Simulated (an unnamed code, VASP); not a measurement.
**Cross-check of AlP between VASP and the unnamed code**

Aim: how closely do two programs agree when they are given the same cell, functional and k mesh? The cell is taken from a series of runs on this material, whose earlier steps may have relaxed, scaled, displaced or heated it; both programs get it as it stands.

Calculated with the unnamed code; plane waves, with VASP 6.6.1 beside it; PBE.

## 1. The starting structure

The cell holds 2 atoms: 1 Al and 1 P. Cell: a = 4.097 Å, b = 4.097 Å, c = 24.400 Å, α = 90.0°, β = 90.0°, γ = 120.0°. Vacuum lies along c.

As a file:

```
Al P
1.0
     4.09676    0.00000    0.00000
    -2.04838    3.54790    0.00000
     0.00000    0.00000   24.40000
Al P
1 1
Cartesian
  0.0000 2.3653 10.0000
  2.0484 1.1826 10.0000
```

## 2. VASP: zone-centre phonons, PBE, pair 1

Second derivatives magnify differences that forces hide, and they need a tight electronic threshold.

Lines of VASP's logs that name or quote its potential files are left out.

File INCAR:

```
SYSTEM = AlP
PREC = Accurate
ENCUT = 500
EDIFF = 1E-08
NELM = 120
ISMEAR = 0
SIGMA = 0.01
LREAL = .FALSE.
ALGO = Normal
GGA = PE
NBANDS = 10
LORBIT = 11
LWAVE = .FALSE.
LCHARG = .FALSE.
ISIF = 2
LDIPOL = .TRUE.
IDIPOL = 3
DIPOL = 0.5 0.5 0.41
LVHAR = .TRUE.
IBRION = 8
LASPH = .TRUE.
GGA_COMPAT = .FALSE.
EFERMI = MIDGAP
NELMDL = -8
KPAR = 2
```

File POSCAR:

```
AlP
1.0
    4.0967642943      0.0000000000      0.0000000000
   -2.0483821472      3.5479019521      0.0000000000
    0.0000000000      0.0000000000     24.4000000000
Al P
1 1
Direct
    0.3333333333      0.6666666667      0.4098360656
    0.6666666666      0.3333333334      0.4098360656
```

File KPOINTS:

```
Automatic mesh
0
Gamma
9 9 1
0 0 0
```

PAW data sets: Al and P (PBE family, release 64).

On the command line:

```sh
> mpirun -np 2 vasp_std
```

Numbers of over 12 decimals in the logs are rounded to 6 here.

The log of the run:

```text
[banner, memory and clock lines left out]
running    2 mpi-ranks, on    1 nodes
 distrk:  each k-point on    1 cores,    2 groups
 distr:  one band on    1 cores,    1 groups

 POSCAR found type information on POSCAR AlP
 POSCAR found :  2 types and       2 ions
 LDA part: xc-table for (Slater+PW92), standard interpolation
 POSCAR, INCAR and KPOINTS ok, starting setup
 FFT: planning ... GRIDC
 FFT: planning ... GRID_SOFT
 FFT: planning ... GRID
 WAVECAR not read
 entering main loop
       N       E                     dE             d eps       ncg     rms          rms(c)
DAV:   1     0.398340547505E+02    0.39834E+02   -0.20418E+03   240   0.466E+02
DAV:   2    -0.535463337730E+01   -0.45189E+02   -0.42178E+02   392   0.740E+01
DAV:   3    -0.968319503614E+01   -0.43286E+01   -0.43230E+01   312   0.308E+01
DAV:   4    -0.980912874110E+01   -0.12593E+00   -0.12590E+00   384   0.612E+00
DAV:   5    -0.981058990285E+01   -0.14612E-02   -0.14611E-02   370   0.599E-01
DAV:   6    -0.981059495161E+01   -0.50488E-05   -0.50487E-05   396   0.426E-02
DAV:   7    -0.981059501722E+01   -0.65609E-07   -0.65612E-07   378   0.434E-03
DAV:   8    -0.981059501835E+01   -0.11362E-08   -0.11391E-08   398   0.526E-04    0.423E+00
DAV:   9    -0.926191284206E+01    0.54868E+00   -0.15656E+00   294   0.428E+00    0.251E+00
DAV:  10    -0.920743091390E+01    0.54482E-01   -0.31486E-01   358   0.214E+00    0.139E+00
DAV:  11    -0.920094201038E+01    0.64889E-02   -0.41433E-02   390   0.938E-01    0.563E-01
DAV:  12    -0.920062199726E+01    0.32001E-03   -0.32854E-03   284   0.254E-01    0.177E-01
DAV:  13    -0.919959059440E+01    0.10314E-02   -0.22079E-03   336   0.186E-01    0.918E-02
DAV:  14    -0.919968975869E+01   -0.99164E-04   -0.11276E-04   308   0.475E-02    0.446E-02
[...]
DAV:  20    -0.920086804354E+01   -0.86856E-05   -0.45594E-07   368   0.304E-03    0.507E-03
DAV:  21    -0.920089125652E+01   -0.23213E-04   -0.14573E-06   306   0.398E-03    0.183E-03
DAV:  22    -0.920089358469E+01   -0.23282E-05   -0.35436E-08   358   0.836E-04    0.107E-03
DAV:  23    -0.920089726840E+01   -0.36837E-05   -0.12454E-07   294   0.954E-04    0.802E-05
DAV:  24    -0.920089765322E+01   -0.38481E-06   -0.61179E-09   356   0.254E-04    0.185E-04
DAV:  25    -0.920089785362E+01   -0.20040E-06   -0.37772E-09   278   0.185E-04    0.215E-05
DAV:  26    -0.920089787090E+01   -0.17288E-07   -0.91589E-11   352   0.472E-05    0.265E-05
DAV:  27    -0.920089787541E+01   -0.45028E-08   -0.42749E-12   260   0.261E-05
   1 F= -.92008979E+01 E0= -.92008979E+01  d E =0.000000E+00
 Linear response reoptimize wavefunctions to high precision
DAV:   1    -0.920089787584E+01   -0.43428E-09    0.70385E-11   376   0.489E-06
DAV:   2    -0.920089787583E+01    0.11028E-10    0.63547E-11   294   0.502E-07
 Linear response DOF=           4
 Linear response progress:
  Degree of freedom:   1/  4
       N       E                     dE             d eps       ncg     rms          rms(c)
RMM:   1    -0.725333332720E-02   -0.72533E-02    0.10790E-02  1916   0.610E-01
RMM:   2    -0.659451218726E-02    0.65882E-03   -0.66334E-04  1373   0.155E-01    0.776E-02
RMM:   3    -0.648347490453E-02    0.11104E-03   -0.95588E-05  1309   0.510E-02    0.444E-02
RMM:   4    -0.643814052908E-02    0.45334E-04   -0.75105E-05  1372   0.453E-02    0.845E-03
RMM:   5    -0.641446204431E-02    0.23678E-04   -0.67557E-06  1395   0.146E-02    0.175E-03
RMM:   6    -0.640895056474E-02    0.55115E-05   -0.34396E-07  1474   0.361E-03    0.113E-03
RMM:   7    -0.640442229656E-02    0.45283E-05   -0.79899E-08  1395   0.185E-03    0.152E-04
RMM:   8    -0.640414715677E-02    0.27514E-06   -0.22939E-09  1635   0.376E-04    0.101E-04
RMM:   9    -0.640394482390E-02    0.20233E-06   -0.96856E-09  1437   0.150E-04    0.426E-05
RMM:  10    -0.640393405149E-02    0.10772E-07   -0.13822E-08  1495   0.898E-05    0.819E-06
RMM:  11    -0.640387670648E-02    0.57345E-07   -0.22809E-08  1570   0.291E-05    0.387E-06
RMM:  12    -0.640388446415E-02   -0.77577E-08   -0.15060E-08  1673   0.103E-05    0.149E-06
 first order change of Fermi-energy  -0.15721E-03
 force on displaced ion       1 direction 1 : -10.245   0.000   0.000
 Linear response progress:
  Degree of freedom:   2/  4
       N       E                     dE             d eps       ncg     rms          rms(c)
RMM:   1    -0.955643344769E-02   -0.95564E-02   -0.12290E-03   509   0.363E-01
RMM:   2    -0.958491801386E-02   -0.28485E-04   -0.18615E-04   427   0.827E-02    0.561E-02
RMM:   3    -0.921688440414E-02    0.36803E-03   -0.23471E-04   443   0.534E-02    0.345E-02
RMM:   4    -0.902172363021E-02    0.19516E-03   -0.12716E-04   452   0.416E-02    0.160E-02
RMM:   5    -0.898802646571E-02    0.33697E-04   -0.18671E-05   479   0.232E-02    0.387E-03
RMM:   6    -0.901099827794E-02   -0.22972E-04   -0.11050E-06   470   0.485E-03    0.250E-03
RMM:   7    -0.905451511684E-02   -0.43517E-04   -0.36890E-06   470   0.697E-03    0.991E-04
RMM:   8    -0.905693765823E-02   -0.24225E-05   -0.44940E-07   467   0.192E-03    0.683E-04
RMM:   9    -0.906718017622E-02   -0.10243E-04   -0.30299E-06   482   0.404E-03    0.241E-04
RMM:  10    -0.906567698116E-02    0.15032E-05   -0.29116E-07   493   0.128E-03    0.185E-04
RMM:  11    -0.906316206590E-02    0.25149E-05   -0.30058E-07   506   0.115E-03    0.583E-05
RMM:  12    -0.906263321964E-02    0.52885E-06   -0.13059E-08   492   0.284E-04    0.415E-05
RMM:  13    -0.906203967103E-02    0.59355E-06   -0.17706E-08   500   0.307E-04    0.146E-05
RMM:  14    -0.906200120251E-02    0.38469E-07   -0.10210E-09   493   0.738E-05    0.112E-05
RMM:  15    -0.906215257424E-02   -0.15137E-06   -0.61733E-10   489   0.620E-05    0.106E-05
RMM:  16    -0.906251642389E-02   -0.36385E-06   -0.44657E-10   495   0.382E-05    0.463E-06
RMM:  17    -0.906262843764E-02   -0.11201E-06   -0.47177E-10   495   0.165E-05    0.290E-06
RMM:  18    -0.906280337528E-02   -0.17494E-06    0.28066E-10   478   0.175E-05    0.107E-06
RMM:  19    -0.906281311574E-02   -0.97405E-08    0.33111E-10   444   0.701E-06    0.755E-07
 first order change of Fermi-energy   0.45562E-01
 force on displaced ion       1 direction 3 :  -0.000   0.000   1.559
 Linear response progress:
  Degree of freedom:   3/  4
       N       E                     dE             d eps       ncg     rms          rms(c)
RMM:   1    -0.490267993640E-01   -0.49027E-01    0.70698E-02  1857   0.148E+00
RMM:   2    -0.495541139512E-01   -0.52731E-03   -0.18648E-03  1346   0.277E-01    0.128E-01
RMM:   3    -0.497615051444E-01   -0.20739E-03   -0.38766E-04  1226   0.966E-02    0.627E-02
RMM:   4    -0.501620353530E-01   -0.40053E-03   -0.20301E-04  1272   0.612E-02    0.165E-02
RMM:   5    -0.502147948107E-01   -0.52759E-04   -0.12498E-05  1388   0.218E-02    0.821E-03
RMM:   6    -0.501998358853E-01    0.14959E-04   -0.52926E-07  1503   0.484E-03    0.620E-03
RMM:   7    -0.502046676499E-01   -0.48318E-05   -0.18660E-07  1375   0.257E-03    0.573E-04
RMM:   8    -0.502071960867E-01   -0.25284E-05   -0.45973E-08  1468   0.689E-04    0.269E-04
RMM:   9    -0.502073221311E-01   -0.12604E-06   -0.15482E-08  1437   0.397E-04    0.106E-04
RMM:  10    -0.502076336726E-01   -0.31154E-06    0.78140E-09  1597   0.961E-05    0.241E-05
RMM:  11    -0.502077639605E-01   -0.13029E-06    0.42083E-08  1468   0.374E-05    0.159E-05
RMM:  12    -0.502077213212E-01    0.42639E-07   -0.76411E-10  1689   0.149E-05    0.375E-06
RMM:  13    -0.502077264809E-01   -0.51597E-08    0.33096E-09  1485   0.109E-05    0.137E-06
 first order change of Fermi-energy   0.17093E-03
 force on displaced ion       2 direction 1 : -10.237   0.001   0.000
 Linear response progress:
  Degree of freedom:   4/  4
       N       E                     dE             d eps       ncg     rms          rms(c)
RMM:   1    -0.598623540345E-01   -0.59862E-01    0.14114E-02   543   0.118E+00
RMM:   2    -0.598784781170E-01   -0.16124E-04   -0.12441E-03   427   0.211E-01    0.561E-02
RMM:   3    -0.596883827944E-01    0.19010E-03   -0.29190E-04   405   0.700E-02    0.356E-02
RMM:   4    -0.597820034048E-01   -0.93621E-04   -0.77435E-05   431   0.305E-02    0.138E-02
RMM:   5    -0.599257118236E-01   -0.14371E-03   -0.34513E-06   428   0.105E-02    0.447E-03
RMM:   6    -0.600318792712E-01   -0.10617E-03   -0.23450E-06   471   0.691E-03    0.260E-03
RMM:   7    -0.600835274184E-01   -0.51648E-04   -0.21015E-06   473   0.487E-03    0.847E-04
RMM:   8    -0.600974834505E-01   -0.13956E-04   -0.90378E-07   457   0.249E-03    0.681E-04
RMM:   9    -0.601015645623E-01   -0.40811E-05   -0.60663E-07   476   0.173E-03    0.218E-04
RMM:  10    -0.600955509794E-01    0.60136E-05   -0.48413E-07   485   0.147E-03    0.138E-04
RMM:  11    -0.600946839817E-01    0.86700E-06   -0.38281E-08   480   0.473E-04    0.587E-05
RMM:  12    -0.600931628365E-01    0.15211E-05   -0.31727E-08   493   0.380E-04    0.370E-05
RMM:  13    -0.600924385393E-01    0.72430E-06   -0.15661E-09   466   0.127E-04    0.208E-05
RMM:  14    -0.600919975058E-01    0.44103E-06    0.46127E-10   492   0.115E-04    0.823E-06
RMM:  15    -0.600921873112E-01   -0.18981E-06    0.41798E-09   494   0.286E-05    0.369E-06
RMM:  16    -0.600924972090E-01   -0.30990E-06    0.11206E-08   489   0.364E-05    0.344E-06
RMM:  17    -0.600927265481E-01   -0.22934E-06    0.17052E-08   482   0.152E-05    0.172E-06
RMM:  18    -0.600929395631E-01   -0.21301E-06    0.43445E-09   469   0.139E-05    0.181E-06
RMM:  19    -0.600929979769E-01   -0.58414E-07    0.37958E-09   439   0.106E-05    0.257E-07
RMM:  20    -0.600930049997E-01   -0.70228E-08    0.84396E-09   399   0.834E-06    0.224E-07
 first order change of Fermi-energy   0.85321E-01
 force on displaced ion       2 direction 3 :  -0.000   0.000  -4.308
 Linear response finished
```

Hardware: 2 MPI ranks of Intel Xeon Platinum 8375C at 2.90GHz (Ice Lake), shared host.

From OUTCAR (step 2):

```text
ion  position               nearest neighbor table
   1  0.333  0.667  0.410-   2 2.37   2 2.37   2 2.37
   2  0.667  0.333  0.410-   1 2.37   1 2.37   1 2.37

  LATTYP: Found a hexagonal cell.
 ALAT       =     4.0967642943
 C/A-ratio  =     5.9559199034

 Subroutine GETGRP returns: Found 12 space group operations
 (whereof  6 operations were pure point group operations)

The static configuration has the point symmetry C_3v.
 The point group associated with its full space group is D_3h.

 Found     12 irreducible k-points:

   k-points           NKPTS =     12   k-points in BZ     NKDIM =     12   number of bands    NBANDS=     10

   dimension x,y,z NGX =    30 NGY =   30 NGZ =  180
   dimension x,y,z NGXF=    60 NGYF=   60 NGZF=  360

   ENCUT  =  500.0 eV  36.75 Ry    6.06 a.u.   7.47  7.47 44.49*2*pi/ulx,y,z

   NELECT =       8.0000    total number of electrons

 k-points in reciprocal lattice and weights: Automatic mesh
   0.00000000  0.00000000  0.00000000       0.012
   0.11111111  0.00000000  0.00000000       0.074
   0.22222222  0.00000000  0.00000000       0.074
   0.33333333  0.00000000  0.00000000       0.074
   0.44444444  0.00000000  0.00000000       0.074
   0.11111111  0.11111111  0.00000000       0.074
   0.22222222  0.11111111  0.00000000       0.148
   0.33333333  0.11111111  0.00000000       0.148
   0.44444444  0.11111111  0.00000000       0.074
   0.22222222  0.22222222  0.00000000       0.074
   0.33333333  0.22222222  0.00000000       0.148
   0.33333333  0.33333333  0.00000000       0.025

 dipolmoment           0.000000      0.000000      0.000000 electrons x Angstroem

 average (electrostatic) potential at core
       1 -84.6373       2 -91.5180

  Total       -3.1653300     -3.1653300     -0.0046317      0.0000000      0.0000000      0.0000000
  in kB      -14.2997076    -14.2997076     -0.0209243      0.0000000      0.0000000      0.0000000
  external PRESSURE =      -9.5401132 kB  Pullay stress =       0.0000000 kB

  energy-cutoff  :      500.00
  volume of cell :      354.65
      direct lattice vectors                 reciprocal lattice vectors
     4.096764294  0.000000000  0.000000000     0.244095078  0.140928359  0.000000000
    -2.048382147  3.547901952  0.000000000     0.000000000  0.281856718  0.000000000
     0.000000000  0.000000000 24.400000000     0.000000000  0.000000000  0.040983607

 POSITION                                       TOTAL-FORCE (eV/Angst)
 -----------------------------------------------------------------------------------
     -0.00000      2.36527     10.00000         0.000000      0.000000      0.000000
      2.04838      1.18263     10.00000        -0.000000     -0.000000     -0.000000
 -----------------------------------------------------------------------------------
    total drift:                                0.000000     -0.000000      0.000002

 Eigenvectors and eigenvalues of the dynamical matrix
 ----------------------------------------------------

   1 f  =   13.175043 THz    82.781234 2PiTHz  439.472118 cm-1    54.487574 meV
             X         Y         Z           dx          dy          dz
     -0.000000  2.365268 10.000000     0.703317   -0.199953   -0.000000
      2.048382  1.182634 10.000000    -0.656173    0.186550    0.000000

   2 f  =   13.175043 THz    82.781234 2PiTHz  439.472118 cm-1    54.487574 meV
             X         Y         Z           dx          dy          dz
     -0.000000  2.365268 10.000000    -0.199953   -0.703317    0.000000
      2.048382  1.182634 10.000000     0.186550    0.656173    0.000000

   3 f  =    6.054091 THz    38.038973 2PiTHz  201.942722 cm-1    25.037695 meV
             X         Y         Z           dx          dy          dz
     -0.000000  2.365268 10.000000    -0.000000    0.000000   -0.223110
      2.048382  1.182634 10.000000     0.000000    0.000000    0.974793

   4 f/i=    0.002471 THz     0.015528 2PiTHz    0.082434 cm-1     0.010221 meV
             X         Y         Z           dx          dy          dz
     -0.000000  2.365268 10.000000    -0.432847    0.527264   -0.000000
      2.048382  1.182634 10.000000    -0.463946    0.565146    0.000000

   5 f/i=    0.002471 THz     0.015528 2PiTHz    0.082434 cm-1     0.010221 meV
             X         Y         Z           dx          dy          dz
     -0.000000  2.365268 10.000000    -0.527264   -0.432847   -0.000000
      2.048382  1.182634 10.000000    -0.565146   -0.463946    0.000000

   6 f/i=    4.096395 THz    25.738411 2PiTHz  136.641039 cm-1    16.941322 meV
             X         Y         Z           dx          dy          dz
     -0.000000  2.365268 10.000000     0.000000    0.000000    0.974793
      2.048382  1.182634 10.000000    -0.000000    0.000000    0.223110

 ELASTIC MODULI CONTR FROM IONIC RELAXATION (kBar)
 Direction    XX          YY          ZZ          XY          YZ          ZX
 --------------------------------------------------------------------------------
 XX         -14.7589     14.7589     -0.0000      0.0000      0.0000     -0.0000
 YY          14.7589    -14.7589      0.0000      0.0000      0.0000     -0.0000
 ZZ          -0.0000      0.0000     -0.0000      0.0000      0.0000     -0.0000
 XY           0.0000      0.0000      0.0000    -14.7589      0.0000     -0.0000
 YZ           0.0000      0.0000      0.0000      0.0000      0.0000      0.0000
 ZX          -0.0000     -0.0000     -0.0000     -0.0000      0.0000     -0.0000
 --------------------------------------------------------------------------------

 vacuum level on the upper side and lower side of the slab         1.182         1.182
```

The gap is read on the k-mesh alone, so it is an upper bound where the band edges lie off the mesh. Energies printed during the response cycles are not total energies of the cell.

## Rerun: the dipole correction in a response run

The input of VASP's phonon run in step 2 combines linear response (IBRION = 8) with the dipole correction (LDIPOL). VASP doesn't warn of that, but in this version the combination can spoil the modes that move atoms along the normal. The modes show it: a free slab can be moved in any direction at no cost, so three of them must be zero, yet only two lie within 10 cm⁻¹ of zero.

The rerun leaves the dipole correction out. Changes to INCAR:

```diff
-LDIPOL = .TRUE.
-IDIPOL = 3
-DIPOL = 0.5 0.5 0.41
-LVHAR = .TRUE.
-KPAR = 2
+KPAR = 4
```

KPAR shares the k points among the ranks. Before and after:

| run | LDIPOL |
| --- | --- |
| first run | on |
| rerun | off |
| finite displacements | on |

The modes in cm⁻¹, with imaginary ones negative and each column sorted, so that a row need not be the same vibration throughout:

| no. | first run | rerun | finite displacements |
| --- | --- | --- | --- |
| 1 | -136.6 | -0.3 | -0.2 |
| 2 | -0.1 | -0.1 | -0.1 |
| 3 | -0.1 | -0.1 | -0.1 |
| 4 | 201.9 | 108.2 | 109.9 |
| 5 | 439.5 | 439.5 | 439.5 |
| 6 | 439.5 | 439.5 | 439.5 |

Finite displacements (IBRION = 6) are an independent check, and do work with the dipole correction. Row by row, the rerun and that check differ by at most 1.7 cm⁻¹. The first run was on 2 MPI ranks of Intel Xeon Platinum 8375C at 2.90GHz (Ice Lake), shared host. The new runs used another build of VASP 6.6.1, on 4 MPI ranks of AMD EPYC (Zen 4) in a virtual machine, shared host.

Row by row, the first run and the rerun differ most at no. 1 (-136.6 against -0.3 cm⁻¹) and no. 4 (201.9 against 108.2 cm⁻¹). These values supersede the first ones. Other numbers and conclusions above still rest on the first settings, and may be off too.

(Part 1 of 2 ends here.)

[Lines on the potential files, build, host, timing and source positions are cut from VASP's logs without a mark.]

[Logs are printed without paths, hosts, clocks, repeated set-up lines and the standing remarks that a program may print on its own settings, such as how far it seeks lower states.]

[Hosts, paths, dates, database ids (printed as entryN), source tags and the programs' standing remarks are cut or masked in the printed files.]

[VASP runs that did not converge can be left out without a line of their own.]
